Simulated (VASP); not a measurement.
MgO: single point with LDA

MgO:

```xyz
4
Lattice="3.3774 0.0000 0.0000 -1.6887 2.9249 0.0000 0.0000 0.0000 4.4521" Properties=species:S:1:pos:R:3 pbc="T T T"
Mg    1.6887    0.9750    3.3391
Mg    0.0000    1.9499    1.1130
O     1.6887    0.9750    1.1130
O     0.0000    1.9499    3.3391
```

This cell differs from its parent crystal: ratio of the length along z to the lengths across it x 1.1, volume and fractional coordinates fixed.

```yaml
Program: VASP 6.6.1
Task: single point
Functional: LDA
Potentials_or_basis: VASP PAW LDA potentials, release 64 (Mg_sv, O)
Cutoff: 600 eV
k_mesh: 12 × 12 × 6
Occupations: gaussian, width 0.05 eV
Spin: no spin polarisation
Dipole_correction: no
Further_INCAR_settings: ALGO = Normal; EDIFF = 1e-06; NBANDS = 24
```

```
Pressure               : -2.0 GPa
Band gap on the k mesh : 3.25 eV, direct
```

Stress tensor (GPa, compression positive):
```
  2.82   0.00   0.00
  0.00   2.82   0.00
  0.00   0.00 -11.60
```

Levels at points of the mesh, in eV from the valence-band top:
```tsv
k point	band 14	band 15	band 16	band 17	band 18	band 19
(0.00, 0.00, 0.00)	-1.02	-1.02	0.00	3.25	8.97	11.15
(0.50, 0.00, 0.00)	-2.27	-1.36	-0.83	6.98	8.63	8.96
(0.00, 0.00, 0.50)	-1.38	-1.38	-1.38	6.18	6.18	13.23
(0.50, 0.00, 0.50)	-1.63	-1.02	-1.02	7.02	7.02	11.48
```

Wall time 38 s on 1 thread of Intel(R) Xeon(R) 6975P-C (Granite Rapids), with other jobs on the host, peak memory 0.2 GiB.

Caveat: the cutoff is under 1.25 times the usual one of these potentials, so pressure, stress and relaxed cells hold a basis-set (Pulay) error. A k mesh can miss the band edges.

Follow-up:

There is a fault in the input of the VASP run above. ENCUT = 600 eV leaves little margin over the default cutoff (ENMAX) of the Mg_sv potential. An incomplete basis shows most in the stress, where it acts as a false pressure (Pulay stress), and so also in a relaxed cell. The usual choice for stresses is about 1.3 times the largest ENMAX.

So the calculation was run again with this line in the INCAR, and nothing else changed:

```
ENCUT = 650
```

|  | first run | second run |
| --- | --- | --- |
| pressure (GPa) | -1.99 | -2.31 |
| gap on the k mesh (eV) | 3.25 | 3.25 |

With the change the pressure falls by 0.32 GPa. As far as this setting goes, the second run's values are the better ones. The other settings and the input cell are as before, and weren't tested.

Both runs used VASP 6.6.1, the later one in a build with local bug fixes that don't change this comparison. The second took 40 s on one core of an Intel Xeon 6975P-C, on a shared host.

The calculation was launched with:

```sh
cat potpaw_LDA.64/Mg_sv/POTCAR potpaw_LDA.64/O/POTCAR > POTCAR
mpirun -np 1 vasp_std > vasp.out
```
